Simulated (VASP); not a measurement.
# FeIBr in VASP: a series of runs, part 2 of 2

VASP 6.6.1. The steps go on from the part before.

### Step 4. Relaxation of cell and atoms, LDA

This run uses another cell than the first one.

INCAR

```
ALGO = Normal ; DIPOL = 0.5 0.5 0.300
EDIFF = 1E-6 ; EDIFFG = -0.005
ENCUT = 600 ; IBRION = 2
IDIPOL = 3 ; ISIF = 3
ISMEAR = -1 ; LASPH = T
LCHARG = F ; LDIPOL = T
LREAL = F ; LWAVE = F
NELM = 60 ; NSW = 80
PREC = Accurate ; SIGMA = 0.02
```

KPOINTS

```
k-points
0
Gamma
  12 12 1
```

POSCAR

```
FeIBr
1.0
    3.7472243409      0.0000000000      0.0000000000
   -1.8736121704      3.2451914729      0.0000000000
    0.0000000000      0.0000000000     30.0400842064
Fe Br I
1 1 1
Direct
    0.0000000000      0.0000000000      0.2997092159
    0.3333333333      0.6666666667      0.3443474493
    0.6666666667      0.3333333333      0.2547424131
```

Potentials or basis: VASP PAW LDA potentials, release 64 (Fe, Br, I).

Command:

```
$ cat potpaw_LDA.64/Fe/POTCAR potpaw_LDA.64/Br/POTCAR potpaw_LDA.64/I/POTCAR > POTCAR
$ mpirun -np 1 vasp_std > vasp.out
```

It took 52 min on 1 thread of Intel Xeon Platinum 8259CL at 2.50GHz (Skylake/Cascade Lake), shared host; peak memory 0.54 GiB.

Results (log left out):

```yaml
Free_energy: -13.6523 eV
Relaxed_cell: a = 3.636 Å, b = 3.636 Å, c = 29.469 Å, α = 90.00°, β = 90.00°, γ = 120.00°
Space_group_after_relaxing_to_0.1_Å: P3m1 (No. 156)
Energy_gained_by_relaxing: 42.0 meV/atom
Ionic_steps: 33
Largest_force_after_relaxing: 0.004 eV/Å
Band_gap_on_the_k_mesh: 0.66 eV (least direct gap 0.72 eV)
```

Forces in eV/Å, atoms in the order of the input:
```
Fe   0.000  0.000  0.003
Br   0.000  0.000  0.001
I    0.000  0.000 -0.004
```

The path:
```
step  energy change (eV)  largest force (eV/Å)  pressure (GPa)  volume (Å³)
   1              0.0000                0.8829           -1.14       365.30
   2             -0.0565                0.9622            1.10       321.19
   3             -0.1255                0.0672           -0.02       338.61
   4             -0.1254                0.0905            0.00       338.09
   5             -0.1260                0.0383            0.02       337.64
   6             -0.1260                0.0169            0.02       337.21
   7             -0.1261                0.0122            0.02       337.41
   8             -0.1261                0.0153            0.03       337.43
   9             -0.1261                0.0267            0.01       337.53
  10             -0.1261                0.0166            0.02       337.45
  11             -0.1261                0.0109           -0.01       338.06
  12             -0.1261                0.0058            0.00       337.71
  13             -0.1261                0.0065           -0.01       337.69
  14             -0.1261                0.0119            0.01       337.57
  15             -0.1261                0.0083            0.01       337.64
  16             -0.1261                0.0069            0.01       337.67
  17             -0.1261                0.0060           -0.01       337.68
  18             -0.1261                0.0095            0.00       337.50
  19             -0.1261                0.0098            0.01       337.46
  20             -0.1261                0.0102           -0.01       337.49
  21             -0.1261                0.0095            0.02       337.47
  22             -0.1261                0.0099            0.01       337.48
  23             -0.1261                0.0104            0.00       337.48
  24             -0.1261                0.0078            0.00       337.44
  25             -0.1261                0.0049            0.00       337.33
  26             -0.1261                0.0095            0.00       337.09
  27             -0.1261                0.0068            0.01       337.17
  28             -0.1261                0.0043            0.01       337.27
  29             -0.1261                0.0039            0.01       337.29
  30             -0.1261                0.0058            0.00       337.39
  31             -0.1261                0.0058            0.00       337.38
  32             -0.1261                0.0029           -0.01       337.39
  33             -0.1261                0.0042            0.00       337.43
```

Final structure:
```
CELL_PARAMETERS angstrom
3.63616 0.00000 0.00000
-1.81808 3.14901 0.00000
0.00000 0.00000 29.46875
ATOMIC_POSITIONS crystal
Fe 0.00000 0.00000 0.29962
Br 0.33333 0.66667 0.34381
I 0.66667 0.33333 0.25536
```

Levels at points of the mesh, in eV from the valence-band top:
| k point | band 7 | band 8 | band 9 | band 10 | band 11 | band 12 | band 13 | band 14 | band 15 |
| --- | --- | --- | --- | --- | --- | --- | --- | --- | --- |
| (0.00, 0.00, 0.00) | -1.68 | -1.68 | -0.82 | -0.82 | -0.24 | 1.73 | 1.73 | 3.35 | 4.27 |
| (0.50, 0.00, 0.00) | -3.57 | -3.39 | -0.86 | -0.32 | -0.26 | 1.33 | 1.43 | 3.75 | 4.83 |

Caveat: the relaxation moved the vacuum too, so the length across it says nothing of the material; spin-orbit coupling is left out, which moves the levels of the heavy elements; the run has no spin polarisation. Spin polarisation is off, so any magnetic state and its effect on volume and gap are missing.

### Step 5. Single point, LDA

This run uses another cell than the first one.

INCAR

```
ALGO     = Normal         # electronic algorithm
DIPOL    = 0.5 0.5 0.300
EDIFF    = 1E-6           # SCF threshold, eV
ENCUT    = 520            # plane-wave cutoff, eV
IDIPOL   = 3            
ISIF     = 2              # what is computed and relaxed
ISMEAR   = -1             # smearing method
LASPH    = True           # aspherical terms in the spheres
LCHARG   = False          # write CHGCAR
LDIPOL   = True         
LREAL    = False          # projectors in reciprocal space
LWAVE    = False          # write WAVECAR
NBANDS   = 18             # bands
NELM     = 100            # most SCF steps
PREC     = Accurate       # precision mode
SIGMA    = 0.02           # smearing width, eV
```

KPOINTS is that of step 4.

POSCAR

```
FeIBr
1.0
    3.6345203574      0.0000000000      0.0000000000
   -1.8172601787      3.1475869601      0.0000000000
    0.0000000000      0.0000000000     30.0400842064
Fe Br I
1 1 1
Direct
    0.0000000000      0.0000000000      0.2996682183
    0.3333333333      0.6666666667      0.3429079134
    0.6666666667      0.3333333333      0.2562229465
```

Command:

```
$ cat potpaw_LDA.64/Fe/POTCAR potpaw_LDA.64/Br/POTCAR potpaw_LDA.64/I/POTCAR > POTCAR
$ mpirun -np 1 vasp_std > vasp.out
```

Run time: 4.3 min. Hardware: 1 thread of Oxide Virtual Turin-like, shared host; peak memory 0.38 GiB.

Results (log left out):

```yaml
Free_energy: -13.6515 eV
Largest_force: 0.024 eV/Å
Band_gap_on_the_k_mesh: 0.66 eV (least direct gap 0.72 eV)
```

Forces in eV/Å, atoms in the order of the input:
```
Fe   0.000  0.000 -0.009
Br   0.000  0.000  0.024
I    0.000  0.000 -0.015
```

Levels at points of the mesh, in eV from the valence-band top:
```csv
k point,band 7,band 8,band 9,band 10,band 11,band 12,band 13,band 14,band 15,band 16
"(0.00, 0.00, 0.00)",-1.67,-1.67,-0.82,-0.82,-0.24,1.73,1.73,3.34,4.27,4.53
"(0.50, 0.00, 0.00)",-3.57,-3.40,-0.86,-0.33,-0.27,1.33,1.43,3.76,4.83,6.05
```

Caveat: spin-orbit coupling is left out, which moves the levels of the heavy elements; the run has no spin polarisation.

### Step 6. Single point, PBEsol

This run uses another cell than the first one.

INCAR

```
PREC = Accurate
ENCUT = 520
EDIFF = 1E-6
ISMEAR = -1
SIGMA = 0.02
LREAL = F
LASPH = T
NELM = 100
ALGO = Normal
ISIF = 2
LWAVE = F
LCHARG = F
LDIPOL = T
IDIPOL = 3
DIPOL = 0.5 0.5 0.300
GGA = PS
NBANDS = 18
```

KPOINTS

```
Automatic mesh
0
Gamma
  12 12 1
```

POSCAR

```
FeIBr
1.0
    3.6752040577      0.0000000000      0.0000000000
   -1.8376020288      3.1828200781      0.0000000000
    0.0000000000      0.0000000000     30.0400842064
Fe Br I
1 1 1
Direct
    0.0000000000      0.0000000000      0.2996662648
    0.3333333333      0.6666666667      0.3434228706
    0.6666666667      0.3333333333      0.2557099429
```

Potentials or basis: VASP PAW PBE potentials, release 64 (Fe, Br, I).

Command:

```
$ cat potpaw_PBE.64/Fe/POTCAR potpaw_PBE.64/Br/POTCAR potpaw_PBE.64/I/POTCAR > POTCAR
$ mpirun -np 1 vasp_std > vasp.out
```

Run time: 4.8 min. Hardware: 1 thread of Oxide Virtual Turin-like, shared host; peak memory 0.48 GiB.

It converged, with:

```yaml
Free_energy: -12.7278 eV
Largest_force: 0.025 eV/Å
Band_gap_on_the_k_mesh: 0.70 eV (least direct gap 0.76 eV)
```

Forces in eV/Å, atoms in the order of the input:
```
Fe   0.000  0.000  0.005
Br   0.000  0.000  0.020
I    0.000  0.000 -0.025
```

Levels at points of the mesh, in eV from the valence-band top:
```csv
k point,band 9,band 10,band 11,band 12,band 13,band 14
"(0.00, 0.00, 0.00)",-0.76,-0.76,-0.23,1.67,1.67,3.39
"(0.50, 0.00, 0.00)",-0.80,-0.30,-0.25,1.32,1.40,3.77
```

Caveat: the PAW data sets were made with another functional, which shifts forces and pressure a little; spin-orbit coupling is left out, which moves the levels of the heavy elements; the run has no spin polarisation. Spin polarisation is off, so any magnetic state and its effect on volume and gap are missing.

### Step 7. Summary

| task | level | potentials or basis | cell | cutoff (eV) | gap on the mesh (eV) | relaxed volume (Å³/atom) | largest force (eV/Å) |
| --- | --- | --- | --- | --- | --- | --- | --- |
| relaxation of cell and atoms | PBE | VASP PAW PBE potentials, release 64 (Fe, Br, I) | relaxed from a = 3.839, b = 3.839, c = 18.000 Å, angles 90.0, 90.0, 120.0°, 3 atoms, atomic positions A | 600 | 0.76 | 66.65 | - |
| relaxation of cell and atoms | PBEsol | VASP PAW PBE potentials, release 64 (Fe, Br, I) | relaxed from a = 3.747, b = 3.747, c = 30.040 Å, angles 90.0, 90.0, 120.0°, 3 atoms, atomic positions B | 600 | 0.70 | 115.87 | - |
| relaxation of cell and atoms | LDA | VASP PAW LDA potentials, release 64 (Fe, Br, I) | relaxed from a = 3.747, b = 3.747, c = 30.040 Å, angles 90.0, 90.0, 120.0°, 3 atoms, atomic positions B | 600 | 0.66 | 112.48 | - |
| single point | LDA | VASP PAW LDA potentials, release 64 (Fe, Br, I) | a = 3.635, b = 3.635, c = 30.040 Å, angles 90.0, 90.0, 120.0°, 3 atoms, atomic positions C | 520 | 0.66 | - | 0.02 |
| single point | PBEsol | VASP PAW PBE potentials, release 64 (Fe, Br, I) | a = 3.675, b = 3.675, c = 30.040 Å, angles 90.0, 90.0, 120.0°, 3 atoms, atomic positions D | 520 | 0.70 | - | 0.02 |

Alike in all rows: no spin polarisation; k mesh 12 × 12 × 1; smearing fermi-dirac 0.02 eV.

Caveats: spin-orbit coupling is left out, which moves the levels of the heavy elements; the run has no spin polarisation; the relaxation moved the vacuum too, so the length across it says nothing of the material (at least some runs); the PAW data sets were made with another functional, which shifts forces and pressure a little (at least some runs).

Absolute energies hang on the potentials; compare differences alone.

A closer look at the VASP input:

There is a fault in the input of some of the VASP runs behind these results. ISIF = 3 relaxes the whole cell, including the vector across the vacuum. That length has no physical value to relax to, so the relaxed volume means nothing, and if the vacuum shrinks the periodic images begin to interact. Only the in-plane vectors should relax.

Each run in the table below was done again with the change shown and all else as before. No other runs are compared here.

| run | change | quantity | first run | second run |
| --- | --- | --- | --- | --- |
| step 4: FeIBr, LDA, 12×12×1 mesh | third vector fixed | length of the vector across the vacuum (Å) | 29.469 | 30.040 |
| FeIBr, PBE, 12×12×1 mesh; its input isn't in this part, but step 7 uses its results | third vector fixed | length of the vector across the vacuum (Å) | 16.448 | 18.000 |
| FeIBr, PBEsol, 12×12×1 mesh; its input isn't in this part, but step 7 uses its results | third vector fixed | length of the vector across the vacuum (Å) | 29.689 | 30.040 |

The first runs' lengths across the vacuum, and their volumes, are artefacts of the relaxation.

All runs used VASP 6.6.1, the later ones in a build with local bug fixes that don't change this comparison. The second runs took 9.4 min to 13 min each on one core of an Intel Xeon, on a shared host.
